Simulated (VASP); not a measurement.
Set up this calculation in VASP 6.6.1, as the native input.

* Task: relaxation of cell and atoms
* Functional: PBE
* Potentials or basis: VASP PAW PBE potentials, release 64 (Re, Te, Os)
* Cutoff: 600 eV
* k mesh: 8 × 8 × 8
* Occupations: gaussian, width 0.1 eV
* Spin: no spin polarisation
* Dipole correction: no
* Further INCAR settings: ALGO = Normal; EDIFF = 1e-06; IBRION = 2; EDIFFG = -0.01; NSW = 100; ISIF = 3

The structure of ReTeOs3 lies in POSCAR:

```
ReTeOs3
1.0
    4.7448231984      0.0000000000      0.0000000000
    0.0000000000      4.7448231984      0.0000000000
    0.0000000000      0.0000000000      4.7448231984
Re Te Os
1 1 3
Direct
    0.5000000000      0.5000000000      0.5000000000
    0.0000000000      0.0000000000      0.0000000000
    0.5000000000      0.5000000000      0.0000000000
    0.0000000000      0.5000000000      0.5000000000
    0.5000000000      0.0000000000      0.5000000000
```

The input as run:

INCAR

```
PREC = Accurate
ENCUT = 600
EDIFF = 1E-6
ISMEAR = 0
SIGMA = 0.1
LREAL = F
LASPH = T
NELM = 100
ALGO = Normal
ISIF = 3
LWAVE = F
LCHARG = F
GGA = PE
IBRION = 2
NSW = 100
EDIFFG = -0.01
```

KPOINTS

```
Automatic mesh
0
Gamma
  8 8 8
```

Potentials or basis: VASP PAW PBE potentials, release 64 (Re, Te, Os).

Run with:

```sh
$ cat potpaw_PBE.64/Re/POTCAR potpaw_PBE.64/Te/POTCAR potpaw_PBE.64/Os/POTCAR > POTCAR
$ mpirun -np 1 vasp_std > vasp.out
```

It gave:

- Relaxed volume: 21.18 Å³/atom
- Relaxed cell: a = 4.731 Å, b = 4.731 Å, c = 4.731 Å, α = 90.00°, β = 90.00°, γ = 90.00°
- Space group after relaxing (to 0.05 Å): Pm-3m (No. 221)
- Energy gained by relaxing: 0.8 meV/atom
- Ionic steps: 3
- Pressure after relaxing: 0.0 GPa

Run time: 6.2 min on 1 thread of Intel(R) Xeon(R) Platinum 8259CL CPU @ 2.50GHz (Skylake/Cascade Lake), on a shared host, peak memory 0.33 GiB.

Checking the settings:

There is a warning in the output of the VASP run above:

```
Your highest band is occupied at some k-points! Unless you are
performing a calculation for an insulator or semiconductor, without
unoccupied bands, you have included TOO FEW BANDS!! Please increase
the parameter NBANDS in file INCAR to ensure that the highest band
is unoccupied at all k-points. It is always recommended to include
a few unoccupied bands to accelerate the convergence of
molecular-dynamics runs (even for insulators or semiconductors),
since the presence of unoccupied bands improves wavefunction
prediction and helps to suppress 'band-crossings'.
```

With 22 bands the highest one wasn't always empty. A run without an empty band can't tell whether further states should be occupied, and if they should, its results are off.

So the calculation was run again with this line in the INCAR, all else as before:

```
NBANDS = 31
```

The warning no longer appears.

|  | first run | second run |
| --- | --- | --- |
| relaxed volume per atom (Å³) | 21.18 | 21.18 |
| relaxed length of the first cell vector (Å) | 4.731 | 4.731 |

Here the values hardly move, which could only be known by checking.

Both runs used VASP 6.6.1, the later one in a build with local bug fixes. The second took 5.7 min on one core of an Intel Xeon Platinum 8375C, on a shared host.
